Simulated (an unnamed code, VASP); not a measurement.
NaIr2 in VASP and in the unnamed code

Contents of INCAR:

```
PREC = Accurate
ENCUT = 600
EDIFF = 1E-6
ISMEAR = 0
SIGMA = 0.1
LREAL = F
LASPH = T
NELM = 80
ALGO = Fast
ISIF = 3
LWAVE = F
LCHARG = F
GGA = PE
IBRION = 2
NSW = 90
EDIFFG = -0.04
```

File KPOINTS:

```
regular mesh
0
Gamma
  6 6 2
```

Contents of POSCAR:

```
NaIr2
1.0
    3.5073162389      0.0000000000      0.0000000000
    0.0000000000      3.5073162389      0.0000000000
    0.0000000000      0.0000000000     10.5720366391
Na Ir
2 4
Direct
    0.0000000000      0.0000000000      0.0000000000
    0.5000000000      0.5000000000      0.5000000000
    0.0000000000      0.5000000000      0.2613289980
    0.0000000000      0.5000000000      0.7613289980
    0.5000000000      0.0000000000      0.2386710020
    0.5000000000      0.0000000000      0.7386710020
```

Input for the unnamed code:

```yaml
crystal:
  lattice:
    - [3.5073162389, 0.0, 0.0]
    - [0.0, 3.5073162389, 0.0]
    - [0.0, 0.0, 10.5720366391]
  atoms:
    - { symbol: Na, position: [0.0, 0.0, 0.0] }
    - { symbol: Na, position: [0.5, 0.5, 0.5] }
    - { symbol: Ir, position: [0.0, 0.5, 0.261328998] }
    - { symbol: Ir, position: [0.0, 0.5, 0.761328998] }
    - { symbol: Ir, position: [0.5, 0.0, 0.238671002] }
    - { symbol: Ir, position: [0.5, 0.0, 0.738671002] }
basis:
  ecutwfc: 420
kpoints:
  mp_grid: { grid: [6, 6, 2] }
hamiltonian:
  xc: pbe
scf:
  occupations: { method: gaussian, width: 0.1 }
  lower_state_search: "off"
output:
  forces: true
  stress: true
  eigenvalues: true
relax:
  adjacent_minimum: "off"
  f_tol: 0.04
  max_steps: 70
  cell: { stress_tol: 0.4 }
```

Alike in both runs: task relaxation of cell and atoms; functional PBE; k mesh 6 × 6 × 2; occupations gaussian, width 0.1 eV; no spin polarisation.

|  | VASP | unnamed code |
| --- | --- | --- |
| version | VASP 6.6.1 | unnamed code |
| potentials or method | VASP PAW PBE potentials, release 64 (Na_pv, Ir), cutoff 600 eV | scalar-relativistic, plane waves, PAW |
| valence electrons in the cell | 50 | 86 |

```tsv
	VASP	unnamed code	unnamed code less VASP
gap on the k mesh at the Fermi level, each at its own relaxed structure (eV)	none	none	-
relaxed volume (Å³/atom)	21.76	21.73	-0.030
relaxed cell length with the largest relative difference (Å)	10.472	10.456	-0.0165
```

A gap of «none» marks a metal or a gap that the smearing closes. VASP's potentials hold 50 valence electrons a cell and the unnamed code's 86, so a difference there can come from the potentials and not from the codes.

Spin-orbit coupling is off throughout. Noted on VASP's run: too few bands were computed for a metal, which may touch its energy and stress.

Run times:

- unnamed code: 33 s of wall time on 1 thread of an Intel Xeon 6975P-C (Granite Rapids), started by `dft run input.yaml --threads 1 --pin off --max-ram 2560MiB --backend cpu --events-out ev --progress --plain --runs-dir out`.

Each time is that of a single run on a shared host, so it is rough. The unnamed code's time covers its whole relaxation, of 8 steps. The unnamed code was a development build. These times show the scale of the cost.

A second look at the settings:

The output of the VASP run above holds a warning:

```
Your highest band is occupied at some k-points! Unless you are
performing a calculation for an insulator or semiconductor, without
unoccupied bands, you have included TOO FEW BANDS!! Please increase
the parameter NBANDS in file INCAR to ensure that the highest band
is unoccupied at all k-points. It is always recommended to include
a few unoccupied bands to accelerate the convergence of
molecular-dynamics runs (even for insulators or semiconductors),
since the presence of unoccupied bands improves wavefunction
prediction and helps to suppress 'band-crossings'.
```

With 30 bands the highest one wasn't always empty. A run without an empty band can't tell whether further states should be occupied, and if they should, its results are off.

The run was repeated with this line in the INCAR, and nothing else changed:

```
NBANDS = 42
```

The warning no longer appears.

|  | first run | second run |
| --- | --- | --- |
| relaxed volume per atom (Å³) | 21.76 | 21.76 |
| relaxed length of the third cell vector (Å) | 10.472 | 10.470 |

Here the values hardly move, which could only be known by checking.

Both runs used VASP 6.6.1, the later one in a build with local bug fixes.
